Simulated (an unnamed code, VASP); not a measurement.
# TeWSe: VASP beside the unnamed code

One calculation is typed for both programs; each brings its own data sets. How far apart do they land? The cell is taken from a series of runs on this material, whose earlier steps may have relaxed, scaled, displaced or heated it; both programs get it as it stands.

Program: the unnamed code. Level of theory: plane waves, with VASP 6.6.1 beside it; PBEsol. Results are calculated unless marked as measured.

## (1) Set-up

The cell holds 3 atoms: 1 W, 1 Se and 1 Te. Cell: a = 3.280 Å, b = 3.356 Å, c = 30.400 Å, α = 90.0°, β = 90.0°, γ = 119.3°. Vacuum lies along c.

## (2) the unnamed code: zone-centre phonons, PBEsol, pair 1

The unnamed code runs on its PAW soft_1 files.

Second derivatives magnify differences that forces hide, and they need a tight electronic threshold.

The input, input.yaml:

```yaml
crystal:
  lattice:
    - [3.2798901369, 0.0, 0.0]
    - [-1.6399450684, 2.9283177116, 0.0]
    - [0.0, 0.0, 30.4]
  atoms:
    - { symbol: W, position: [0.3348587891, 0.6697175782, 0.3306207634] }
    - { symbol: Se, position: [0.6658172134, 0.3316344269, 0.384496126] }
    - { symbol: Te, position: [0.6659906641, 0.3319813282, 0.2684357421] }
  periodic: [true, true, false]
kpoints:
  mp_grid: { grid: [9, 9, 1] }
hamiltonian:
  xc: pbesol
  pseudopotentials: { kind: paw, paw: { folder: soft_1 }, xc_functional: pbe }
scf:
  occupations: { method: fixed }
output:
  eigenvalues: true
phonons:
  method: dfpt
```

The run is started by

```sh
> dft run input.yaml --threads 4 --pin off --max-ram 16384MiB --backend cpu --events-out ev --progress --plain --runs-dir out
```

Numbers of over 12 decimals in the logs are rounded to 6 here.

Log:

```text
zone centre: on kpoints.mp_grid the ground state, and the responses unless they are solved on pairs of k-points, stand on 25 of the mesh's 81 k-points, reduced under 2 symmetry operations, with k and −k counted as one. Each operation leaves every solved displacement unchanged or reverses it
Engine: dft, aarch64-unknown-linux-gnu
Pseudopotentials: kind: paw
Pseudopotential: W, paw, valence charge 14, recommended cutoff 420 eV (normal), soft_1/W.paw
Pseudopotential: Se, paw, valence charge 16, recommended cutoff 420 eV (normal), soft_1/Se.paw
Pseudopotential: Te, paw, valence charge 16, recommended cutoff 420 eV (normal), soft_1/Te.paw
Functional definition: PBEsol
  exchange = pbesol_x
  correlation = pbesol_c
Crystal: 3 atoms, lattice volume = 291.979 Å³
Basis set: ecut = 420 eV, 5789 PW (Γ), exchange–correlation on 48×48×432 points (8 copies of the dense FFT grid, shifted against one another)
Bands: 28, of which v1, the nominal top of the filled ones, is band 23 counted from 1 (22 counted from 0)
Symmetry: 2 space group operations
k-points: 25 of 81 (time reversal used)
Non-local potential: W, projectors of the file, l = 0: 3, l = 1: 2, l = 2: 2, l = 3: 1
Non-local potential: Se, projectors of the file, l = 0: 2, l = 1: 2, l = 2: 3, l = 3: 1
Non-local potential: Te, projectors of the file, l = 0: 2, l = 1: 2, l = 2: 2, l = 3: 1
PAW form: soft (Blöchl's): semilocal exchange-correlation on the pseudo side does not see the compensation charge
PAW frozen core: W, regenerated for the run's functional, and the local potential with it (the file was generated under x = pbe(κ = 0.804, μ = 0.219515), c = pbe(β = 0.066725))
PAW frozen core: Se, regenerated for the run's functional, and the local potential with it (the file was generated under x = pbe(κ = 0.804, μ = 0.219515), c = pbe(β = 0.066725))
PAW frozen core: Te, regenerated for the run's functional, and the local potential with it (the file was generated under x = pbe(κ = 0.804, μ = 0.219515), c = pbe(β = 0.066725))
PAW one-centre angular grid: W, 590 points (default); XC on 64 Gauss nodes
PAW one-centre angular grid: Se, 590 points (default); XC on 64 Gauss nodes
PAW one-centre angular grid: Te, 590 points (default); XC on 64 Gauss nodes
Initial density: superposition of atomic densities (neutral atoms: chi_scale 0, normalization atom)
Initial wavefunctions: pseudopotential atomic-orbital guess
Functional: x = pbesol(κ = 0.804, μ = 0.123457), c = pbesol(β = 0.046)
SCF iter   1: F=—  HF=-22584.740834 eV  |F-HF|=—  |Δ(HF+E_count)|=         —  Δρ=1.53e-2  dr2=2.93e0  ethr=3.10e-3  ⟨swp⟩=7.2  Hψ=3506  notcnv=0  defer=72
preconditioner: auto → Resta (q_TF=auto, 2.005 Å⁻¹)  ε∞=2.2  [insulator: Δε(μ)=1.434 eV  Ē_g=8.570 eV  n_scr=18 (ndim 8)  ℏωp=9.2 eV  f_vac=0.749  ε∞_Penn≈2.2  vacuum switching on, ρ_ref=5.3e-3 e/Å³]
SCF iter   2: F=—  HF=-22584.759467 eV  |F-HF|=—  |Δ(HF+E_count)|=   1.86e-2  Δρ=1.54e-2  dr2=5.45e0  ethr=3.10e-3  ⟨swp⟩=5.9  Hψ=1789  notcnv=0  defer=69
SCF iter   3: F=—  HF=-22584.303511 eV  |F-HF|=—  |Δ(HF+E_count)|=   4.56e-1  Δρ=7.16e-3  dr2=5.03e-1  ethr=3.10e-3  ⟨swp⟩=4.4  Hψ=1446  notcnv=0  defer=73
SCF iter   4: F=—  HF=-22584.259485 eV  |F-HF|=—  |Δ(HF+E_count)|=   4.40e-2  Δρ=3.73e-3  dr2=1.45e-1  ethr=1.09e-3  ⟨swp⟩=3.5  Hψ=1165  notcnv=0  defer=74
SCF iter   5: F=—  HF=-22584.241722 eV  |F-HF|=—  |Δ(HF+E_count)|=   1.78e-2  Δρ=1.44e-3  dr2=4.47e-3  ethr=3.14e-4  ⟨swp⟩=3.1  Hψ=1109  notcnv=0  defer=75
SCF iter   6: F=—  HF=-22584.241960 eV  |F-HF|=—  |Δ(HF+E_count)|=   2.38e-4  Δρ=4.69e-4  dr2=9.92e-4  ethr=9.71e-6  ⟨swp⟩=4.4  Hψ=1627  notcnv=0  defer=75
SCF iter   7: F=—  HF=-22584.242023 eV  |F-HF|=—  |Δ(HF+E_count)|=   6.25e-5  Δρ=1.33e-4  dr2=5.32e-5  ethr=2.16e-6  ⟨swp⟩=3.5  Hψ=1155  notcnv=0  defer=75
SCF iter   8: F=—  HF=-22584.242049 eV  |F-HF|=—  |Δ(HF+E_count)|=   2.63e-5  Δρ=3.85e-5  dr2=5.47e-6  ethr=1.16e-7  ⟨swp⟩=3.6  Hψ=1436  notcnv=0  defer=75
SCF iter   9: F=—  HF=-22584.242057 eV  |F-HF|=—  |Δ(HF+E_count)|=   7.71e-6  Δρ=8.60e-6  dr2=3.06e-7  ethr=1.19e-8  ⟨swp⟩=3.3  Hψ=1239  notcnv=0  defer=74
SCF iter  10: F=—  HF=-22584.242047 eV  |F-HF|=—  |Δ(HF+E_count)|=   9.80e-6  Δρ=2.25e-6  dr2=1.85e-8  ethr=6.65e-10  ⟨swp⟩=4.2  Hψ=1583  notcnv=0  defer=71
SCF iter  11: F=—  HF=-22584.242047 eV  |F-HF|=—  |Δ(HF+E_count)|=   2.95e-8  Δρ=5.29e-7  dr2=9.56e-10  ethr=4.01e-11  ⟨swp⟩=3.7  Hψ=1507  notcnv=0  defer=70
SCF iter  12: F=—  HF=-22584.242047 eV  |F-HF|=—  |Δ(HF+E_count)|=   2.87e-9  Δρ=1.85e-7  dr2=7.78e-10  ethr=2.08e-12  ⟨swp⟩=3.3  Hψ=1490  notcnv=0  defer=70
SCF iter  13: F=—  HF=-22584.242047 eV  |F-HF|=—  |Δ(HF+E_count)|=  4.40e-10  Δρ=9.40e-8  dr2=1.25e-10  ethr=1.69e-12  ⟨swp⟩=3.8  Hψ=1415  notcnv=0  defer=70
SCF iter  14: F=-22584.242047 eV  HF=-22584.242047 eV  |F-HF|=9.46e-11  |Δ(HF+E_count)|=  1.93e-10  Δρ=6.38e-8  dr2=4.29e-11  ethr=1.00e-12  ⟨swp⟩=27.3  Hψ=7399  notcnv=0
SCF 1 converged in 14 iterations: F = -22584.242047 eV  dr2 = 4.29e-11
  greatest PAW one-centre occupation: 1.000 electrons in one spin orbital (limit 2), on the Se atom at site 1 (counted from 0), in its partial waves of l = 2
DFPT response loops at Γ: preconditioner auto → none (the input reference at scf.mixing.eps_inf says where Resta's filter doesn't serve); β = 0.50; Broyden in place of MSR1
SCF converged after 14 iterations
Free energy (F): -22584.242047 eV
Harris-Foulkes:  -22584.242047 eV  (|F-HF|=9.46e-11)
Internal energy: -22584.242047 eV  (E = F + TS)
E sigma→0 (E₀):  -22584.242047 eV
Fermi energy:    -4.947759 eV
--- Per-component energies (eV) ---
  E_band       = -1531.466135
  E_kinetic    = 709.068833
  E_local      = -120457.285756  (includes V_loc(G=0)·N_el)
  E_nonlocal   = -305.764491
  E_hartree    = 59849.593160
  E_xc         = -473.190781
  E_vxc        = -424.986583  (∫ρ·V_xc dr)
  E_paw        = -15132.290471  (= ΣΔE_a)
  E_vpaw       = -751.683245  (= ΣTr[D̂ρ^β])
  E_aug_tail   = -0.000131  (compensation charges beyond the density's cutoff)
  E_ewald      = 53224.022468
  E_core_change = 1.605121  (= ΣΔE_core)
  E_smearing   = -0.000000  (= −TS)
  E_closure    = -0.000000  (closes the sum)
  Σ components = -22584.242047   (vs F -22584.242047, Δ=0.00e0)
--- Band table (eV; the first three rows and the last of 25) ---
  k-point 0: bands = [... 19 lower, -6.8387, -5.7248, -5.4563, -5.3743, -1.9306 (-1.9306°), -1.7051 (-1.7051°), -1.0857 (-1.0857°), -0.9961, ... 1 higher]
  k-point 1: bands = [... 19 lower, -6.7368, -6.0193, -5.6484, -5.3657, -2.4287, -1.9854 (-1.9854°), -1.6567 (-1.6567°), -0.8723, ... 1 higher]
  k-point 2: bands = [... 19 lower, -6.7484, -6.5919, -5.7350, -5.7209, -3.2226, -2.1581, -2.0303, -0.7114, ... 1 higher]
  k-point 24: bands = [... 19 lower, -8.2973, -7.4991, -6.4992, -5.4552, -3.4055, -2.2246, -2.0659, -0.6238, ... 1 higher]
  ° read free of the cell's end (the report's vacuum.weakly_bound_levels)
--- Phonons (Γ-DFPT): 9 representative perturbations + reference, on 25 of 81 k-points (Σ response iterations 37) ---
  k mesh reduced under 2 symmetry operations, with k and −k counted as one. Each operation leaves every solved displacement unchanged or reverses it
  ASR residual: 1.695e-4 → 0.000e0 eV/Å²; symmetrization residual: 7.609e-5 eV/Å²
  ASR residual per site (eV/Å²): 1.69e-4 7.60e-5 7.15e-5
  Γ frequencies (cm⁻¹): 0.00 0.00 0.00 139.30 140.74 202.59 226.46 230.08 286.85
  non-analytic LO–TO correction: not included (Born effective charges unavailable; polar crystals: no LO–TO splitting at Γ)
```

It took 64 s on 4 threads of Arm Neoverse V1, shared host; peak memory 1.2 GiB.

[end of part 1 of 3]

[Lines on the potential files, build, host, timing and source positions are cut from VASP's logs without a mark.]

[Logs are printed without paths, hosts, clocks, repeated set-up lines and the standing remarks that a program may print on its own settings, such as how far it seeks lower states.]

[Hosts, paths, dates, database ids (printed as entryN), source tags and the programs' standing remarks are cut or masked in the printed files.]

[VASP runs that did not converge can be left out without a line of their own.]
